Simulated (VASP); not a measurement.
# Moments of MgV2O4 (Magnesiocoulsonite) against U, part 2 of 2

How do the moments of MgV2O4 (Magnesiocoulsonite) change with U? The starting structure is a measured crystal structure from the Crystallography Open Database. The reference starts from antiferromagnetic moments, in one pattern that fits into this cell.

VASP 6.6.1.

Results so far: PBEsol 1.57 μB on V.

## 3. Run with PBEsol+U (V d 2 eV)

Level of this step: PBEsol, DFT+U (V d 2 eV), spin-polarised from an antiferromagnetic start; plane waves and PAW (V_sv, Mg, O) (VASP).

The U is chosen by hand, not computed for this crystal, and pushes the named shell towards whole occupations. Against step 2 the input has LDAU = .TRUE., LDAUTYPE = 2, LDAUL = 2 -1 -1, LDAUU = 2 0 0, LDAUJ = 0 0 0, LDAUPRINT = 1 and LASPH = .TRUE..

Contents of INCAR:

```
SYSTEM = MgV2O4
PREC = Accurate
ENCUT = 480
EDIFF = 1E-06
NELM = 150
ISMEAR = 1
SIGMA = 0.15
LREAL = .FALSE.
ALGO = Normal
GGA = PS
NBANDS = 73
ISPIN = 2
MAGMOM = 2 -2 2 -2 0 0 0 0 0 0 0 0 0 0
LDAU = .TRUE.
LDAUTYPE = 2
LDAUL = 2 -1 -1
LDAUU = 2 0 0
LDAUJ = 0 0 0
LDAUPRINT = 1
LASPH = .TRUE.
LMAXMIX = 4
LORBIT = 11
LWAVE = .FALSE.
LCHARG = .FALSE.
KPAR = 8
```

Contents of POSCAR:

```
MgV2O4
1.0
    0.0000000000      4.2100000000      4.2100000000
    4.2100000000      0.0000000000      4.2100000000
    4.2100000000      4.2100000000      0.0000000000
V Mg O
4 2 8
Direct
    0.1250000000      0.6250000000      0.1250000000
    0.1250000000      0.1250000000      0.6250000000
    0.6250000000      0.1250000000      0.1250000000
    0.1250000000      0.1250000000      0.1250000000
    0.7500000000      0.7500000000      0.7500000000
    0.5000000000      0.5000000000      0.5000000000
    0.3660000000      0.3660000000      0.9020000000
    0.8840000000      0.3480000000      0.8840000000
    0.3660000000      0.3660000000      0.3660000000
    0.3480000000      0.8840000000      0.8840000000
    0.3660000000      0.9020000000      0.3660000000
    0.8840000000      0.8840000000      0.3480000000
    0.9020000000      0.3660000000      0.3660000000
    0.8840000000      0.8840000000      0.8840000000
```

Contents of KPOINTS:

```
Automatic mesh
0
Gamma
6 6 6
0 0 0
```

PAW data sets: V_sv, Mg and O (PBE family, release 64).

The run is started by

```
> mpirun -np 8 vasp_std
```

What it wrote:

```text
[banner, memory and clock lines left out]
running    8 mpi-ranks, on    1 nodes
[...]
[... a notice as in an earlier step ...]

 [... a notice as in an earlier step ...]

 LDA part: xc-table for (Slater+PW92), standard interpolation
 POSCAR, INCAR and KPOINTS ok, starting setup
[...]
entering main loop
       N       E                     dE             d eps       ncg     rms          rms(c)
DAV:   1     0.132515168005E+04    0.13252E+04   -0.55443E+04  9008   0.142E+03
DAV:   2    -0.113304892905E+02   -0.13365E+04   -0.12633E+04  9244   0.462E+02
DAV:   3    -0.131135546621E+03   -0.11981E+03   -0.11760E+03  9813   0.149E+02
DAV:   4    -0.133855970936E+03   -0.27204E+01   -0.26968E+01 10146   0.232E+01
[...]
DAV:   8    -0.111801134810E+03    0.47747E-01   -0.18849E+00  9739   0.617E+00    0.106E+01
DAV:   9    -0.111740500424E+03    0.60634E-01   -0.89867E-01  9900   0.570E+00    0.212E+00
DAV:  10    -0.111710276272E+03    0.30224E-01   -0.20829E-01  9143   0.338E+00    0.126E+00
[... 130 further cycles ...]
[...]
DAV: 150    -0.111723502172E+03    0.99639E-02   -0.31405E-02  9357   0.468E-01
|                                                                             |
|           W    W    AA    RRRRR   N    N  II  N    N   GGGG   !!!           |
|           W    W   A  A   R    R  NN   N  II  NN   N  G    G  !!!           |
|           W    W  A    A  R    R  N N  N  II  N N  N  G       !!!           |
|           W WW W  AAAAAA  RRRRR   N  N N  II  N  N N  G  GGG   !            |
|           WW  WW  A    A  R   R   N   NN  II  N   NN  G    G                |
|           W    W  A    A  R    R  N    N  II  N    N   GGGG   !!!           |
|                                                                             |
|     The electronic self-consistency was not achieved in the given           |
|     number of steps (NELM). The forces and other quantities evaluated       |
|     might not be reliable so examine the results carefully. If you find     |
|     spurious results, we suggest increasing NELM, if you were close to      |
|     convergence or switching to a different ALGO or adjusting the           |
|     density mixing parameters otherwise.                                    |
|                                                                             |

   1 F= -.11172350E+03 E0= -.11172151E+03  d E =-.596664E-02  mag=    -0.0000
```

Wall time 12 min (8 MPI ranks of Intel Xeon 6975P-C (Granite Rapids), shared host); peak memory 5.5 GiB.

OUTCAR, selected parts (step 3):

```text
  Total       -3.9283444     -3.9283444      2.5798431      0.0000000      0.0000000      0.0000000
  in kB      -42.1739084    -42.1739084     27.6966725      0.0000000      0.0000000      0.0000000
  external PRESSURE =     -18.8837148 kB  Pullay stress =       0.0000000 kB

 POSITION                                       TOTAL-FORCE (eV/Angst)
 -----------------------------------------------------------------------------------
      3.15750      1.05250      3.15750         0.000000      0.000000      0.000000
      3.15750      3.15750      1.05250         0.000000      0.000000      0.000000
      1.05250      3.15750      3.15750         0.000000      0.000000      0.000000
      1.05250      1.05250      1.05250         0.000000      0.000000      0.000000
      6.31500      6.31500      6.31500         0.000000      0.000000      0.000000
      4.21000      4.21000      4.21000         0.000000      0.000000      0.000000
      5.33828      5.33828      3.08172         0.237116      0.237116      0.100603
      5.18672      7.44328      5.18672        -0.237116      0.237116      0.100603
      3.08172      3.08172      3.08172        -0.237116     -0.237116      0.100603
      7.44328      5.18672      5.18672         0.237116     -0.237116      0.100603
      5.33828      3.08172      5.33828         0.237116     -0.237116     -0.100603
      5.18672      5.18672      7.44328        -0.237116     -0.237116     -0.100603
      3.08172      5.33828      5.33828        -0.237116      0.237116     -0.100603
      7.44328      7.44328      7.44328         0.237116      0.237116     -0.100603
 -----------------------------------------------------------------------------------
    total drift:                                0.000000      0.000000      0.000000

  FREE ENERGIE OF THE ION-ELECTRON SYSTEM (eV)
  ---------------------------------------------------
  free  energy   TOTEN  =      -111.7235021723 eV

  energy  without entropy=     -111.7175355337  energy(sigma->0) =     -111.72151329

 magnetization (x)
# of ion       s       p       d       tot
------------------------------------------
    1        0.013   0.015   1.743   1.771
    2       -0.013  -0.015  -1.743  -1.771
    3        0.013   0.015   1.743   1.771
    4       -0.013  -0.015  -1.743  -1.771
    5        0.000   0.000   0.000   0.000
    6        0.000   0.000   0.000   0.000
    7       -0.001  -0.022   0.000  -0.023
    8        0.001   0.022   0.000   0.023
    9       -0.001  -0.022   0.000  -0.023
   10        0.001   0.022   0.000   0.023
   11        0.001   0.022   0.000   0.023
   12       -0.001  -0.022   0.000  -0.023
   13        0.001   0.022   0.000   0.023
   14       -0.001  -0.022   0.000  -0.023
--------------------------------------------------
tot          0.000   0.000  -0.000  -0.000

[... 2 parts as in an earlier step ...]

[... 1 further part left out ...]
[key lines of the parts left out:]
E-fermi :   6.3441
```

The log as kept lacks single lines of electronic cycles.

The electronic loop didn't reach EDIFF within its 150 cycles (NELM).

## 4. Run with PBEsol+U (V d 4 eV)

Against step 2 the input has LDAU = .TRUE., LDAUTYPE = 2, LDAUL = 2 -1 -1, LDAUU = 4 0 0, LDAUJ = 0 0 0, LDAUPRINT = 1 and LASPH = .TRUE..

Edit INCAR of step 3 so:

```diff
@@ -16,3 +16,3 @@
 LDAUL = 2 -1 -1
-LDAUU = 2 0 0
+LDAUU = 4 0 0
 LDAUJ = 0 0 0
```

POSCAR is that of step 3.

KPOINTS is that of step 3.

The run is started by

```
> mpirun -np 8 vasp_std
```

What it wrote:

```text
[... set-up lines as in an earlier step ...]
 entering main loop
       N       E                     dE             d eps       ncg     rms          rms(c)
DAV:   1     0.133610670427E+04    0.13361E+04   -0.55377E+04  9008   0.142E+03
DAV:   2    -0.352828293665E+01   -0.13396E+04   -0.12681E+04  9237   0.463E+02
DAV:   3    -0.124284140447E+03   -0.12076E+03   -0.11852E+03  9830   0.150E+02
DAV:   4    -0.127092659015E+03   -0.28085E+01   -0.27731E+01 10170   0.233E+01
[...]
DAV:  41    -0.107608343302E+03   -0.16639E-05   -0.97781E-05  8362   0.195E-02    0.231E-03
DAV:  42    -0.107608343732E+03   -0.42949E-06   -0.12948E-04  9892   0.222E-02    0.249E-03
DAV:  43    -0.107608344461E+03   -0.72871E-06   -0.17705E-06  6181   0.681E-03
   1 F= -.10760834E+03 E0= -.10760896E+03  d E =0.184474E-02  mag=     0.0000
```

Run time: 3.4 min. Hardware: 8 MPI ranks; peak memory 5.5 GiB.

OUTCAR, selected parts (step 4):

```text
  Total        2.6838307      2.6838307      6.0765684      0.0000000      0.0000000      0.0000000
  in kB       28.8130621     28.8130621     65.2368060      0.0000000      0.0000000      0.0000000
  external PRESSURE =      40.9543100 kB  Pullay stress =       0.0000000 kB

 POSITION                                       TOTAL-FORCE (eV/Angst)
 -----------------------------------------------------------------------------------
      3.15750      1.05250      3.15750         0.000000      0.000000     -0.000000
      3.15750      3.15750      1.05250         0.000000      0.000000     -0.000000
      1.05250      3.15750      3.15750         0.000000      0.000000     -0.000000
      1.05250      1.05250      1.05250         0.000000      0.000000     -0.000000
      6.31500      6.31500      6.31500         0.000000      0.000000     -0.000000
      4.21000      4.21000      4.21000         0.000000      0.000000     -0.000000
      5.33828      5.33828      3.08172         0.129042      0.129042      0.193628
      5.18672      7.44328      5.18672        -0.129042      0.129042      0.193628
      3.08172      3.08172      3.08172        -0.129042     -0.129042      0.193628
      7.44328      5.18672      5.18672         0.129042     -0.129042      0.193628
      5.33828      3.08172      5.33828         0.129042     -0.129042     -0.193628
      5.18672      5.18672      7.44328        -0.129042     -0.129042     -0.193628
      3.08172      5.33828      5.33828        -0.129042      0.129042     -0.193628
      7.44328      7.44328      7.44328         0.129042      0.129042     -0.193628
 -----------------------------------------------------------------------------------
    total drift:                                0.000000      0.000000      0.000000

  FREE ENERGIE OF THE ION-ELECTRON SYSTEM (eV)
  ---------------------------------------------------
  free  energy   TOTEN  =      -107.6083444607 eV

  energy  without entropy=     -107.6101892031  energy(sigma->0) =     -107.60895937

 magnetization (x)
# of ion       s       p       d       tot
------------------------------------------
    1        0.013   0.015   1.840   1.868
    2       -0.013  -0.015  -1.840  -1.868
    3        0.013   0.015   1.840   1.868
    4       -0.013  -0.015  -1.840  -1.868
    5        0.000   0.000   0.000   0.000
    6        0.000   0.000   0.000   0.000
    7       -0.001  -0.008   0.000  -0.009
    8        0.001   0.008   0.000   0.009
    9       -0.001  -0.008   0.000  -0.009
   10        0.001   0.008   0.000   0.009
   11        0.001   0.008   0.000   0.009
   12       -0.001  -0.008   0.000  -0.009
   13        0.001   0.008   0.000   0.009
   14       -0.001  -0.008   0.000  -0.009
--------------------------------------------------
tot          0.000   0.000   0.000   0.000

[... 2 parts as in an earlier step ...]

[... 1 further part left out ...]
[key lines of the parts left out:]
E-fermi :   5.6197
```

PBEsol+U (V d 4 eV): the moments inside the V spheres have a mean size of 1.87 μB, and the cell carries 0.00 μB, with a gap of 0.99 eV on the mesh.

## 5. Run with PBEsol+U (V d 6 eV)

Against step 2 the input has LDAU = .TRUE., LDAUTYPE = 2, LDAUL = 2 -1 -1, LDAUU = 6 0 0, LDAUJ = 0 0 0, LDAUPRINT = 1 and LASPH = .TRUE..

Edit INCAR of step 4 so:

```diff
@@ -16,3 +16,3 @@
 LDAUL = 2 -1 -1
-LDAUU = 4 0 0
+LDAUU = 6 0 0
 LDAUJ = 0 0 0
```

POSCAR is that of step 4.

KPOINTS is that of step 4.

The run is started by

```
> mpirun -np 8 vasp_std
```

What it wrote:

```text
[... set-up lines as in an earlier step ...]
 entering main loop
       N       E                     dE             d eps       ncg     rms          rms(c)
DAV:   1     0.134689665720E+04    0.13469E+04   -0.55313E+04  9008   0.142E+03
DAV:   2     0.359000352688E+01   -0.13433E+04   -0.12727E+04  9260   0.463E+02
DAV:   3    -0.117596434359E+03   -0.12119E+03   -0.11896E+03  9925   0.150E+02
DAV:   4    -0.120424632600E+03   -0.28282E+01   -0.27967E+01 10239   0.234E+01
[...]
DAV:  46    -0.103686488920E+03    0.22185E-05   -0.35069E-05  7671   0.149E-02    0.630E-03
DAV:  47    -0.103686490827E+03   -0.19076E-05   -0.16765E-04 10049   0.323E-02    0.360E-03
DAV:  48    -0.103686491346E+03   -0.51907E-06   -0.32314E-06  6062   0.773E-03
   1 F= -.10368649E+03 E0= -.10368696E+03  d E =0.139837E-02  mag=     0.0000
```

It took 3.8 min on 8 MPI ranks; peak memory 5.5 GiB; 30 min of CPU time.

From OUTCAR (step 5):

```text
  Total        6.1983064      6.1983064      9.0105820      0.0000000      0.0000000      0.0000000
  in kB       66.5437602     66.5437602     96.7357815      0.0000000      0.0000000      0.0000000
  external PRESSURE =      76.6077673 kB  Pullay stress =       0.0000000 kB

 POSITION                                       TOTAL-FORCE (eV/Angst)
 -----------------------------------------------------------------------------------
      3.15750      1.05250      3.15750        -0.000000     -0.000000     -0.000000
      3.15750      3.15750      1.05250         0.000000     -0.000000     -0.000000
      1.05250      3.15750      3.15750        -0.000000     -0.000000     -0.000000
      1.05250      1.05250      1.05250         0.000000      0.000000     -0.000000
      6.31500      6.31500      6.31500         0.000000      0.000000     -0.000000
      4.21000      4.21000      4.21000        -0.000000     -0.000000     -0.000000
      5.33828      5.33828      3.08172         0.004535      0.004535      0.269592
      5.18672      7.44328      5.18672        -0.004535      0.004535      0.269592
      3.08172      3.08172      3.08172        -0.004535     -0.004535      0.269592
      7.44328      5.18672      5.18672         0.004535     -0.004535      0.269592
      5.33828      3.08172      5.33828         0.004535     -0.004535     -0.269592
      5.18672      5.18672      7.44328        -0.004535     -0.004535     -0.269592
      3.08172      5.33828      5.33828        -0.004535      0.004535     -0.269592
      7.44328      7.44328      7.44328         0.004535      0.004535     -0.269592
 -----------------------------------------------------------------------------------
    total drift:                                0.000000      0.000000      0.000000

  FREE ENERGIE OF THE ION-ELECTRON SYSTEM (eV)
  ---------------------------------------------------
  free  energy   TOTEN  =      -103.6864913462 eV

  energy  without entropy=     -103.6878897154  energy(sigma->0) =     -103.68695747

 magnetization (x)
# of ion       s       p       d       tot
------------------------------------------
    1        0.013   0.016   1.880   1.909
    2       -0.013  -0.016  -1.880  -1.909
    3        0.013   0.016   1.880   1.909
    4       -0.013  -0.016  -1.880  -1.909
    5        0.000   0.000   0.000   0.000
    6        0.000   0.000   0.000   0.000
    7       -0.001  -0.008   0.000  -0.009
    8        0.001   0.008   0.000   0.009
    9       -0.001  -0.008   0.000  -0.009
   10        0.001   0.008   0.000   0.009
   11        0.001   0.008   0.000   0.009
   12       -0.001  -0.008   0.000  -0.009
   13        0.001   0.008   0.000   0.009
   14       -0.001  -0.008   0.000  -0.009
--------------------------------------------------
tot          0.000   0.000  -0.000  -0.000

[... 2 parts as in an earlier step ...]

[... 1 further part left out ...]
[key lines of the parts left out:]
E-fermi :   4.9875
```

PBEsol+U (V d 6 eV): the moments inside the V spheres have a mean size of 1.91 μB, and the cell carries 0.00 μB, with a gap of 2.17 eV on the mesh.

## 6. The runs compared

| run | ended | mean size of the moment on V (μB) | cell (μB) | gap on the mesh (eV) | core minutes |
| --- | --- | --- | --- | --- | --- |
| PBEsol | converged | 1.57 | 0.0 | none | 16.1 |
| PBEsol+U (V d 2 eV) | not converged | - | - | - | 93.7 |
| PBEsol+U (V d 4 eV) | converged | 1.87 | 0.0 | 0.99 | 26.8 |
| PBEsol+U (V d 6 eV) | converged | 1.91 | 0.0 | 2.17 | 30.0 |

Core minutes are wall time times ranks of the run shown, on a shared host.

## 7. Outcome

| Item | Value |
| --- | --- |
| mean size of the moment on V, PBEsol | 1.57 μB |
| mean size of the moment on V, PBEsol+U (V d 4 eV) | 1.87 μB |
| mean size of the moment on V, PBEsol+U (V d 6 eV) | 1.91 μB |

**Reading.** In order of rising U the V moment is 1.57, 1.87, 1.91 μB and the gap on the mesh no gap, 0.991 eV, 2.173 eV. DFT+U can end in one of several states, and no search among them was made. LASPH is on in some of these runs and off in others, which adds a little to the differences. Orbital moments aren't included. Moments are counted inside the PAW spheres, so the part between the atoms is missing from them. The magnetic order was set by hand and not searched for; longer or canted orders weren't tried. No result to use came from PBEsol+U (V d 2 eV). Further runs on this material are not shown.

## Going back to the run that failed

The single point in step 3 didn't reach self-consistency in the 150 steps that NELM allowed. Late in its longest cycle it stood at:

```text
DAV: 148    -0.111739961385E+03    0.28238E-03   -0.28740E-05  8875   0.373E-02    0.370E-01
DAV: 149    -0.111733466069E+03    0.64953E-02   -0.61734E-03  9056   0.293E-01    0.330E-01
DAV: 150    -0.111723502172E+03    0.99639E-02   -0.31405E-02  9357   0.468E-01
```

VASP says so:

```text
 -----------------------------------------------------------------------------
|                                                                             |
|           W    W    AA    RRRRR   N    N  II  N    N   GGGG   !!!           |
|           W    W   A  A   R    R  NN   N  II  NN   N  G    G  !!!           |
|           W    W  A    A  R    R  N N  N  II  N N  N  G       !!!           |
|           W WW W  AAAAAA  RRRRR   N  N N  II  N  N N  G  GGG   !            |
|           WW  WW  A    A  R   R   N   NN  II  N   NN  G    G                |
|           W    W  A    A  R    R  N    N  II  N    N   GGGG   !!!           |
|                                                                             |
|     The electronic self-consistency was not achieved in the given           |
|     number of steps (NELM). The forces and other quantities evaluated       |
|     might not be reliable so examine the results carefully. If you find     |
|     spurious results, we suggest increasing NELM, if you were close to      |
|     convergence or switching to a different ALGO or adjusting the           |
|     density mixing parameters otherwise.                                    |
|                                                                             |
 -----------------------------------------------------------------------------
```

The new tries, beside the failed run:

| run | outcome | wall time |
| --- | --- | --- |
| first run | not converged after 150 cycles | 12 min |
| the same settings | not converged after 150 cycles | 12 min |
| more electronic steps | converged after 169 cycles | 12 min |

The first run was on 8 MPI ranks of Intel Xeon 6975P-C (Granite Rapids), shared host. The new runs used another build of VASP 6.6.1, on 16 MPI ranks of AMD EPYC (Zen 4) in a virtual machine, shared host. The input that worked differs from the first in these lines:

```diff
-NELM = 150
+NELM = 400
```

VASP rounds the bands to 74 for these ranks. Started by `mpirun -np 16 vasp_std`, it ends with:

```text
DAV: 167    -0.111709813300E+03   -0.26458E-02   -0.34157E-03  9866   0.203E-01    0.238E-01
DAV: 168    -0.111709758509E+03    0.54791E-04   -0.11571E-04  8948   0.627E-02    0.233E-01
DAV: 169    -0.111709759230E+03   -0.72131E-06   -0.31761E-06  7148   0.103E-02
   1 F= -.11170976E+03 E0= -.11171254E+03  d E =0.835087E-02  mag=     0.0000
```

Among its results: energy -111.7125 eV; no gap; pressure -2.62 GPa. It met EDIFF with the density's residual, rms(c), still at 0.023, so the density is only roughly settled. The atoms that started with a large moment end with +1.76, -1.76, +1.76 and -1.76 μB. A cycle that is hard to converge can have several self-consistent states close together, and this doesn't show that it found the lowest.

[Lines on the potential files, build, host, timing and source positions are cut from VASP's logs without a mark.]

[Logs are printed without paths, hosts, clocks, repeated set-up lines and the standing remarks that a program may print on its own settings, such as how far it seeks lower states.]

[Hosts, paths, dates, database ids (printed as entryN), source tags and the programs' standing remarks are cut or masked in the printed files.]
